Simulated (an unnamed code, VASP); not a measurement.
# Cross-check of SiTe2 between VASP and the unnamed code, part 2 of 2

Wanted: the spread between two codes on one cell, functional and k mesh. The cell is taken from a series of runs on this material, whose earlier steps may have relaxed, scaled, displaced or heated it; both programs get it as it stands.

VASP 6.6.1 and the unnamed code.

So far: Starting point; VASP: zone-centre phonons, PBE.

## 3. The unnamed code: zone-centre phonons, PBE

Level of this step: the unnamed code beside VASP: Kohn-Sham DFT, plane waves, PBE (unnamed code).

The unnamed code runs on its default PAW (the set named soft_2) files.

The same cell, functional, mesh and smearing now go to the unnamed code, which takes its cutoff from its data sets.

input.yaml

```yaml
crystal:
  lattice:
    - [3.5762800656, 0.0, 0.0]
    - [-1.7881400328, 3.0971493879, 0.0]
    - [0.0, 0.0, 31.0]
  atoms:
    - { symbol: Si, position: [0.3333333333, 0.6666666667, 0.3225806452] }
    - { symbol: Te, position: [0.6666666667, 0.3333333333, 0.3840501299] }
    - { symbol: Te, position: [0.6666666667, 0.3333333333, 0.2611111605] }
  periodic: [true, true, false]
kpoints:
  mp_grid: { grid: [18, 18, 1] }
hamiltonian:
  xc: pbe
scf:
  occupations: { method: methfessel_paxton, width: 0.15 }
output:
  eigenvalues: true
phonons:
  method: dfpt
```

The run is started by

```console
dft run input.yaml --threads 8 --pin off --max-ram 14336MiB --backend cpu --events-out ev --progress --plain --runs-dir out
```

Numbers of over 12 decimals in the logs are rounded to 6 here.

The log of the run:

```text
Warning: crystal.symmetry: narrowed to the stabiliser of the run's FFT grids — unitary ops 12 → 6. A phonons.method: dfpt run fills in the rows of the dynamical matrix that it does not solve by its symmetry operations, which is exact only for operations that map its FFT grids onto themselves: filled in by any other, the frequencies could depend on the order in which like atoms are typed, or, by more than the grids' own error, on where the crystal sits among the grids' points. Excluded: 6 operations. The run can therefore solve more perturbations, solve them on more k-points, or both, and cost more. [rest of the remark cut]
Engine: dft, x86_64-unknown-linux-gnu
Pseudopotentials: kind: paw
Pseudopotential: Si, paw, valence charge 4, recommended cutoff 420 eV (normal), Si.paw
Pseudopotential: Te, paw, valence charge 16, recommended cutoff 420 eV (normal), Te.paw
Functional definition: PBE
  parameter kappa = 0.804
  parameter beta = 0.066725
  exchange = pbe_x(kappa = kappa, mu = beta*pi^2/3)
  correlation = pbe_c(beta = beta)
Crystal: 3 atoms, lattice volume = 343.364 Å³
Basis set: ecut = 420 eV, 6601 PW (Γ), exchange–correlation on 48×48×432 points (8 copies of the dense FFT grid, shifted against one another)
Bands: 22, of which v1, the nominal top of the filled ones, is band 18 counted from 1 (17 counted from 0)
Symmetry: 12 space group operations
k-points: 91 of 324 (irreducible under 2 space group operations, time reversal used)
Non-local potential: Si, projectors of the file, l = 0: 2, l = 1: 2, l = 2: 2
Non-local potential: Te, projectors of the file, l = 0: 2, l = 1: 2, l = 2: 2, l = 3: 2
PAW form: soft (Blöchl's): semilocal exchange-correlation on the pseudo side does not see the compensation charge
PAW one-centre angular grid: Si, 110 points (default); XC on 64 Gauss nodes
PAW one-centre angular grid: Te, 590 points (default); XC on 64 Gauss nodes
Initial density: superposition of atomic densities (neutral atoms: chi_scale 0, normalization atom), corrected by the library's trained network
Initial wavefunctions: pseudopotential atomic-orbital guess
Functional: x = pbe(κ = 0.804, μ = 0.219515), c = pbe(β = 0.066725)
SCF iter   1: F=—  HF=-14594.842286 eV  |F-HF|=—  |Δ(HF+E_count)|=         —  Δρ=1.46e-3  dr2=7.80e-3  ethr=1.77e-3  ⟨swp⟩=13.3  Hψ=14970  notcnv=0
preconditioner: auto → LDOS  [insulator: Δε(μ)=0.108 eV  Ē_g=7.934 eV  σ=0.150 eV  W_gap=0.51  n_scr=18 (ndim 8)  ℏωp=8.0 eV  f_vac=0.735  D(μ)=1.32/eV (n_scr^D=8)  ε∞_Penn≈2.0  β→1.0]
SCF iter   2: F=—  HF=-14594.842973 eV  |F-HF|=—  |Δ(HF+E_count)|=   6.87e-4  S|Δr|=    0.00e0  Δρ=4.58e-4  dr2=9.74e-4  ethr=2.17e-5  ⟨swp⟩=3.3  Hψ=5260  notcnv=0  defer=16
SCF iter   3: F=—  HF=-14594.843086 eV  |F-HF|=—  |Δ(HF+E_count)|=   1.12e-4  S|Δr|=    0.00e0  Δρ=3.29e-4  dr2=8.81e-4  ethr=2.71e-6  ⟨swp⟩=3.0  Hψ=4276  notcnv=0  defer=16
SCF iter   4: F=—  HF=-14594.842916 eV  |F-HF|=—  |Δ(HF+E_count)|=   1.70e-4  S|Δr|=    0.00e0  Δρ=1.38e-4  dr2=9.61e-5  ethr=2.45e-6  ⟨swp⟩=3.2  Hψ=4075  notcnv=0  defer=16
SCF iter   5: F=—  HF=-14594.842893 eV  |F-HF|=—  |Δ(HF+E_count)|=   2.32e-5  S|Δr|=    0.00e0  Δρ=2.28e-5  dr2=5.18e-6  ethr=2.67e-7  ⟨swp⟩=2.1  Hψ=3764  notcnv=0  defer=16
SCF iter   6: F=—  HF=-14594.842893 eV  |F-HF|=—  |Δ(HF+E_count)|=   5.47e-8  S|Δr|=    0.00e0  Δρ=7.35e-6  dr2=5.43e-7  ethr=1.44e-8  ⟨swp⟩=3.5  Hψ=4174  notcnv=0  defer=16
SCF iter   7: F=—  HF=-14594.842928 eV  |F-HF|=—  |Δ(HF+E_count)|=   3.49e-5  S|Δr|=    0.00e0  Δρ=1.11e-6  dr2=5.72e-9  ethr=1.51e-9  ⟨swp⟩=3.2  Hψ=4348  notcnv=0  defer=17
SCF iter   8: F=—  HF=-14594.842928 eV  |F-HF|=—  |Δ(HF+E_count)|=   1.66e-9  S|Δr|=    0.00e0  Δρ=3.89e-7  dr2=1.08e-9  ethr=1.59e-11  ⟨swp⟩=3.9  Hψ=4698  notcnv=0  defer=17
SCF iter   9: F=—  HF=-14594.842928 eV  |F-HF|=—  |Δ(HF+E_count)|=  5.71e-10  S|Δr|=    0.00e0  Δρ=7.75e-8  dr2=3.33e-11  ethr=2.99e-12  ⟨swp⟩=3.3  Hψ=4430  notcnv=0  defer=17
SCF iter  10: F=-14594.842928 eV  HF=-14594.842928 eV  |F-HF|=3.64e-11  |Δ(HF+E_count)|=  2.44e-10  S|Δr|=    0.00e0  Δρ=8.33e-9  dr2=5.09e-13  ethr=1.00e-12  ⟨swp⟩=15.7  Hψ=15683  notcnv=0
SCF 1 converged in 10 iterations: F = -14594.842928 eV  dr2 = 5.09e-13
  greatest PAW one-centre occupation: 0.998 electrons in one spin orbital (limit 2), on the Te atom at site 2 (counted from 0), in its partial waves of l = 2
DFPT response loops at Γ: preconditioner auto → none (partly filled bands, converged f_vac=0.735); β = 0.50; Broyden in place of MSR1
SCF converged after 10 iterations
Stability not checked: this state was not tested for a lower state beside it, because cold or Methfessel-Paxton smearing, or corrected tetrahedra, fill the levels in a way that the test cannot read (fill_not_monotonic; see scf.lower_state_search)
Free energy (F): -14594.842928 eV
Harris-Foulkes:  -14594.842928 eV  (|F-HF|=3.64e-11)
Internal energy: -14594.846073 eV  (E = F + TS)
E sigma→0 (E₀):  -14594.843714 eV
Entropy (-TS):   0.003145 eV (1.048 meV/atom)
Fermi energy:    -4.857937 eV
--- Per-component energies (eV) ---
  E_band       = -991.265790
  E_kinetic    = 399.385951
  E_local      = -61845.673511  (includes V_loc(G=0)·N_el)
  E_nonlocal   = -595.133191
  E_hartree    = 31032.861715
  E_xc         = -303.067604
  E_vxc        = -253.994184  (∫ρ·V_xc dr)
  E_paw        = -9836.579680  (= ΣΔE_a)
  E_vpaw       = -761.573842  (= ΣTr[D̂ρ^β])
  E_aug_tail   = -0.000369  (compensation charges beyond the density's cutoff)
  E_ewald      = 26553.360616
  E_smearing   = 0.003145  (= −TS)
  E_closure    = -0.000000  (closes the sum)
  Σ components = -14594.842928   (vs F -14594.842928, Δ=0.00e0)
--- Band table (eV; the first three rows and the last of 91) ---
  k-point 0: bands = [... 14 lower, -4.2918, -4.2918, -3.6414, -3.1358, -3.1358, -1.2869, -1.2869, -0.8369]
  k-point 1: bands = [... 14 lower, -4.8685, -4.4107, -3.5145, -3.3692, -3.2146, -1.4295 (-1.4295°), -1.1786, -0.7353]
  k-point 2: bands = [... 14 lower, -5.8422, -4.7063, -4.3697, -3.4267, -3.1790, -1.7691 (-1.7691°), -0.9348, -0.5453]
  k-point 90: bands = [... 14 lower, -8.8100, -8.4970, -6.9841, -5.6675, -4.9598, -2.9470, -0.9377, -0.3650]
  ° read free of the cell's end (the report's vacuum.weakly_bound_levels)
--- Phonons (Γ-DFPT): 6 representative perturbations + reference, on 91 of 324 k-points (Σ response iterations 22) ---
  ASR residual: 2.315e-5 → 0.000e0 eV/Å²; symmetrization residual: 6.298e-6 eV/Å²
  The last average, over the group as it would stand without the narrowing to the FFT grids, took up to 2.043e-6 eV/Å² of the zone centre's force constants
  ASR residual per site (eV/Å²): 2.32e-5 1.22e-5 1.01e-5
  Γ frequencies (cm⁻¹): 0.00 0.00 0.00 58.02 58.02 127.98 160.77 160.77 162.73
  non-analytic LO–TO correction: not included (Born effective charges unavailable; polar crystals: no LO–TO splitting at Γ)
```

Run time: 34 s. Hardware: 8 threads of Intel Xeon 6975P-C (Granite Rapids), shared host; peak memory 2.7 GiB.

In the SCF lines HF is the Harris–Foulkes energy and dr2 the Hartree energy of the density residual, in eV; the loop may stop once dr2 is under the threshold and the program's other checks hold. Hψ counts applications of the Hamiltonian.

## 4. Side by side

Known differences besides the potentials themselves: the unnamed code cuts the interaction across the vacuum, VASP repeats the sheet with a dipole correction (LDIPOL); the data sets hold 36 valence electrons in the unnamed code (on its default PAW (the set named soft_2) files) and 16 in VASP; the cutoff is 420 eV in the unnamed code and 500 eV in VASP. Total energies have different zeros and are not compared.

The two programs side by side:

| quantity | unnamed code | VASP | difference |
| --- | --- | --- | --- |
| frequency 1 of the sorted lists (cm⁻¹) | 0.0 | -162.5 | +162.5 |

That frequency is where the two lists differ most. Here are all the zone-centre modes by rising frequency (cm⁻¹; imaginary ones negative). Three are rigid translations and should lie at zero:

| program | modes |
| --- | --- |
| unnamed code | 0.0, 0.0, 0.0, 58.0, 58.0, 128.0, 160.8, 160.8, 162.7 |
| VASP | -162.5, 0.0, 0.0, 58.5, 58.5, 128.1, 161.5, 161.5, 163.9 |

Not compared: the zone-centre modes one by one (VASP has an acoustic mode far from zero). Where the cell holds vacuum, a pressure given here is an average over it and none of the material.

## 5. Results

```yaml
difference_in_frequency_1_of_the_sorted_lists_zone_centre_phonons_pbe: 162 cm⁻¹
```

In words: The difference in frequency 1 of the sorted lists is 162 cm⁻¹ (zone-centre phonons, PBE). The data sets hold unlike numbers of valence electrons (36 in the unnamed code and 16 in VASP), so part of the differences may come from the potentials. What causes the difference of the zone-centre phonons, PBE pair stays open here. 1 further pair of this series is not shown here. How closely two codes agree says nothing of how well the functional describes the real material.

## A fault in the set-up: the dipole correction in a response run

The run discussed here is from an earlier part, so its input isn't shown above.

The input of VASP's phonon run of SiTe2 at PBE with ENCUT = 500 combines linear response (IBRION = 8) with the dipole correction (LDIPOL). VASP doesn't warn of that, but in this version the combination can spoil the modes that move atoms along the normal. The modes show it: a free slab can be moved in any direction at no cost, so three of them must be zero, yet only two lie within 10 cm⁻¹ of zero.

The rerun leaves the dipole correction out. Changes to INCAR:

```diff
-LDIPOL = .TRUE.
-IDIPOL = 3
-DIPOL = 0.5 0.5 0.323
-LVHAR = .TRUE.
-KPAR = 2
+KPAR = 8
```

KPAR shares the k points among the ranks. Before and after:

| run | LDIPOL |
| --- | --- |
| first run | on |
| rerun | off |
| finite displacements | on |

The modes in cm⁻¹, with imaginary ones negative and each column sorted, so that a row need not be the same vibration throughout:

| no. | first run | rerun | finite displacements | unnamed code, unchanged |
| --- | --- | --- | --- | --- |
| 1 | -162.5 | 0.0 | -0.1 | 0.0 |
| 2 | 0.0 | 0.0 | 0.0 | 0.0 |
| 3 | 0.0 | 0.0 | 0.0 | 0.0 |
| 4 | 58.5 | 58.5 | 58.3 | 58.0 |
| 5 | 58.5 | 58.5 | 58.3 | 58.0 |
| 6 | 128.1 | 128.1 | 127.8 | 128.0 |
| 7 | 161.5 | 161.5 | 161.5 | 160.8 |
| 8 | 161.5 | 161.5 | 161.5 | 160.8 |
| 9 | 163.9 | 165.0 | 165.1 | 162.7 |

Finite displacements (IBRION = 6) are an independent check, and do work with the dipole correction. Row by row, the rerun and that check differ by at most 0.3 cm⁻¹. The first run was on 2 MPI ranks of Intel Xeon Platinum 8488C (Sapphire Rapids), shared host. The new runs used another build of VASP 6.6.1, on 8 MPI ranks of AMD EPYC (Zen 3) in a virtual machine, shared host.

Row by row, the first run and the rerun differ most at no. 1 (-162.5 against 0.0 cm⁻¹). Row by row, the rerun and the unnamed code differ by at most 2.4 cm⁻¹. The new values replace the first ones. The other numbers above are still those of the first settings.

[Lines on the potential files, build, host, timing and source positions are cut from VASP's logs without a mark.]

[Logs are printed without paths, hosts, clocks, repeated set-up lines and the standing remarks that a program may print on its own settings, such as how far it seeks lower states.]

[Hosts, paths, dates, database ids (printed as entryN), source tags and the programs' standing remarks are cut or masked in the printed files.]

[VASP runs that did not converge can be left out without a line of their own.]
